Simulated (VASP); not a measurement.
# A VASP study of Al2O3 (Corundum) (LDA): structure first, properties next, part 10 of 10

What structure and properties does LDA give Al2O3 (Corundum), and how near are they to the measured ones? The start is a cell from a database of measured crystal structures.

VASP 6.6.1, plane waves and PAW; the level of theory is named at each step.

So far, least gap on mesh and path (eV): step 5 (bands along the symmetry lines (LDA)) 6.40; step 12 (band structure (TB-mBJ)) 8.17.

## 13. Bands along the symmetry lines (LDA), changed input (continued)

Level of this step: LDA; plane waves and PAW (Al, O) (VASP).

The electronic bands at the labelled points (eV, zero at the valence-band top; v1 is the highest filled band, c1 the lowest empty one):

| point | v4 | v3 | v2 | v1 | c1 | c2 | c3 | c4 |
| --- | --- | --- | --- | --- | --- | --- | --- | --- |
| Γ | -0.52 | -0.04 | -0.04 | 0.00 | 6.40 | 9.07 | 10.76 | 11.52 |
| 0.45 of the way | -0.78 | -0.43 | -0.13 | -0.10 | 7.45 | 9.93 | 10.14 | 10.77 |
| L | -0.94 | -0.94 | -0.28 | -0.28 | 9.45 | 9.45 | 9.72 | 9.72 |
| 0.55 of the way | -0.87 | -0.87 | -0.33 | -0.33 | 9.39 | 9.39 | 9.89 | 9.89 |
| B1 | -0.88 | -0.88 | -0.52 | -0.52 | 9.70 | 9.70 | 10.12 | 10.12 |
| jump to B | -0.88 | -0.88 | -0.52 | -0.52 | 9.70 | 9.70 | 10.12 | 10.12 |
| 0.45 of the way | -0.94 | -0.94 | -0.58 | -0.58 | 9.53 | 9.53 | 10.68 | 10.68 |
| Z | -0.39 | -0.39 | -0.39 | -0.39 | 8.73 | 8.73 | 10.99 | 10.99 |
| 0.45 of the way | -0.53 | -0.53 | -0.13 | -0.13 | 7.48 | 9.16 | 10.54 | 11.49 |
| Γ | -0.52 | -0.04 | -0.04 | 0.00 | 6.40 | 9.07 | 10.76 | 11.52 |
| 0.55 of the way | -0.89 | -0.56 | -0.22 | -0.10 | 8.24 | 9.69 | 10.17 | 10.46 |
| X | -0.92 | -0.89 | -0.59 | -0.29 | 9.52 | 9.57 | 9.70 | 10.08 |
| jump to Q | -0.92 | -0.89 | -0.59 | -0.29 | 9.52 | 9.57 | 9.70 | 10.08 |
| 0.55 of the way | -0.98 | -0.90 | -0.77 | -0.27 | 9.51 | 9.79 | 9.82 | 10.25 |
| F | -1.05 | -0.94 | -0.77 | -0.26 | 9.44 | 9.82 | 9.94 | 10.45 |
| 0.45 of the way | -1.06 | -0.90 | -0.79 | -0.31 | 9.53 | 9.82 | 10.01 | 10.36 |
| P1 | -1.06 | -0.89 | -0.77 | -0.48 | 9.71 | 9.78 | 10.21 | 10.45 |
| 0.55 of the way | -0.76 | -0.70 | -0.51 | -0.50 | 9.20 | 9.21 | 10.72 | 11.09 |
| Z | -0.39 | -0.39 | -0.39 | -0.39 | 8.73 | 8.73 | 10.99 | 10.99 |
| jump to L | -0.94 | -0.94 | -0.28 | -0.28 | 9.45 | 9.45 | 9.72 | 9.72 |
| 0.55 of the way | -1.10 | -0.84 | -0.50 | -0.40 | 9.27 | 9.56 | 9.99 | 10.22 |
| P | -1.06 | -0.89 | -0.77 | -0.48 | 9.71 | 9.78 | 10.21 | 10.45 |

Of the projections kept (Al, O), the largest for each band there; the rest of the weight can lie on other orbitals:

| point | v4 | v3 | v2 | v1 | c1 | c2 | c3 | c4 |
| --- | --- | --- | --- | --- | --- | --- | --- | --- |
| Γ | O 0.98 | O 0.97 | O 0.97 | O 0.96 | O 0.59 | Al 0.61 | Al 0.73 | Al 0.60 |
| L | O 0.96 | O 0.96 | O 0.98 | O 0.98 | O 0.59 | O 0.59 | Al 0.54 | Al 0.54 |
| B1 | O 0.97 | O 0.97 | O 0.97 | O 0.97 | Al 0.50 | Al 0.50 | O 0.56 | O 0.56 |
| B | O 0.97 | O 0.97 | O 0.97 | O 0.97 | Al 0.50 | Al 0.50 | O 0.56 | O 0.56 |
| Z | O 0.98 | O 0.98 | O 0.98 | O 0.98 | O 0.61 | O 0.61 | Al 0.84 | Al 0.84 |
| Γ | O 0.98 | O 0.97 | O 0.97 | O 0.96 | O 0.59 | Al 0.61 | Al 0.73 | Al 0.60 |

Against the sound run “Bands along the symmetry lines (LDA)”, the energy at zero smearing moves by +0.0 meV an atom, the pressure by -0.00 GPa and the gap by +0.00 eV.

## 14. What came out

```yaml
relaxed_volume: 8.348 Å³/atom
relaxed_conventional_cell_a_b_c: 4.734, 4.734, 12.903 Å; angles 90.0, 90.0, 120.0°
space_group_after_relaxing_within_0p02_a: R-3c (No. 167)
band_gap: 6.40 eV, direct
gap_among_the_points_of_the_dos_mesh_alone_an_upper_bound: 6.40 eV
highest_zone_centre_mode: 755 cm⁻¹
bulk_modulus_hill: 257 GPa
shear_modulus_hill: 164 GPa
debye_temperature_from_the_elastic_constants: 1033 K
static_dielectric_constant_from_modes_and_born_charges_mean: 9.73
electronic_dielectric_constant_mean: 3.22
strongest_peak_of_eps_2_mean_over_directions: 11.3 eV
eps_1_at_zero_frequency_no_local_fields_mean: 3.32
shallowest_level_of_the_frozen_cores: Al1 2p, 61.6 eV deep
band_gap_tb_mbj: 8.17 eV, direct
```

With LDA, Al2O3 (Corundum) relaxes to 8.348 Å³/atom in space group R-3c (held by the symmetry of the run) and has a direct gap of 6.40 eV. Against the listed cell the volume lies -1.8 % (a -0.6 %, c -0.7 %). Dielectric tensor and Born charges (LDA): The principal values of the electronic dielectric tensor with local fields are 3.19, 3.23 and 3.23. Dielectric tensor and Born charges (LDA): Mean Born effective charge: Al1 2.93, O5 -1.96 e. Band structure (TB-mBJ): On this path the gap is direct, 8.17 eV, with the valence top at Γ and the conduction bottom at Γ. Bands along the symmetry lines (LDA), changed input: The path shows a direct gap of 6.40 eV (valence top at Γ, conduction bottom at Γ). The other levels ran on the cell relaxed with LDA, and without spin-orbit coupling unless named. Semilocal functionals usually underestimate gaps. Modes at Γ alone can't show that the crystal is stable at other wave vectors, and the LO-TO splitting is not included. No search among competing phases was made, and a listed structure need not be the one stable at ambient conditions. All values are for a static lattice at zero temperature.

Comparison with the measured values:

| quantity | measured | LDA | TB-mBJ |
| --- | --- | --- | --- |
| lattice constant a (Å) | 4.7594 | 4.734 (-0.5 %) | - |
| lattice constant c (Å) | 12.9921 | 12.903 (-0.7 %) | - |
| band gap (least gap) (eV) | 8.7 | 6.40 (-2.30 eV) | 8.17 (-0.53 eV) |
| Raman mode, A1g (cm⁻¹) | 416.7 | 420 (+0.9 %) | - |
| infrared mode, Eu(1) TO, planar mode (cm⁻¹) | 385 | 390 (+1.4 %) | - |
| infrared mode, Eu(2) TO, planar mode (cm⁻¹) | 440 | 441 (+0.2 %) | - |
| infrared mode, Eu(3) TO, planar mode (cm⁻¹) | 570 | 580 (+1.8 %) | - |
| infrared mode, Eu(4) TO, planar mode (cm⁻¹) | 633 | 635 (+0.3 %) | - |

Measured values from pmc:8509643 (2021), pmc:5906618 (2018), pmc:9693301 (2022) and arxiv:1905.08660 (2019).

**Verdict.** Measured modes were matched to the nearest mode of that symmetry; at LDA, 5 of them have a partner, and the computed frequencies miss them by 0.9 % on average (mean signed +0.9 %), which is good agreement. 2 further measured lines are left out: they lack a usable label, or no computed mode of their label or degeneracy could be paired (by label, or within 15 % without labels). The lattice constant a is off by -0.5 %: good agreement. The lattice constant c is off by -0.7 %: good agreement. For the band gap, of the levels listed nearest comes TB-mBJ (-0.53 eV, good agreement) and farthest LDA (-2.30 eV, a clear miss). An optical gap can lie under the band gap by the exciton's binding. Zero-point and thermal motion shift the measured gap. The grades are ours: good and fair within 0.7 and 1.5 % for the lattice constant a, 0.8 and 2 % for the lattice constant c, 3 and 7 % for the Raman mode and 3 and 7 % for the infrared mode. Zero-point motion and thermal expansion are not in the computed lattice constants, Raman mode and infrared mode.

Measured cost of this study's runs, whether or not they are used above (VASP, Al2O3, 10 atoms), all on 8 MPI ranks of Intel Xeon 6975P-C (Granite Rapids), shared host:

| run | level | k-mesh | cutoff | runs | wall time |
| --- | --- | --- | --- | --- | --- |
| cell relaxation (altered settings) | LDA | 6×6×6 | 520 eV | 1 | 23 s |
| cell relaxation | LDA | 6×6×6 | 520 eV | 2 | 8.8 to 23 s each |
| SCF | LDA | 6×6×6 | 520 eV | 2 | 7.4 to 9 s each |
| SCF and bands | LDA | 6×6×6 | 520 eV | 2 | 27 to 28 s each |
| SCF and DOS | LDA | 9×9×9 | 520 eV | 1 | 23 s |
| DFPT phonons and dielectric response | LDA | 6×6×6 | 520 eV | 1 | 4.1 min |
| finite displacements and strains | LDA | 6×6×6 | 560 eV | 1 | 4.9 min |
| dielectric response | LDA | 7×7×7 | 520 eV | 1 | 1.9 min |
| SCF and optical response | LDA | 9×9×9 | 520 eV | 1 | 54 s |
| SCF and bands | TB-mBJ | 6×6×6 | 520 eV | 1 | 70 s |

[Lines on the potential files, build, host, timing and source positions are cut from VASP's logs without a mark.]

[Logs are printed without paths, hosts, clocks, repeated set-up lines and the standing remarks that a program may print on its own settings, such as how far it seeks lower states.]

[Hosts, paths, dates, database ids (printed as entryN), source tags and the programs' standing remarks are cut or masked in the printed files.]

[A measured line is paired with the nearest computed mode of its activity, which favours agreement.]
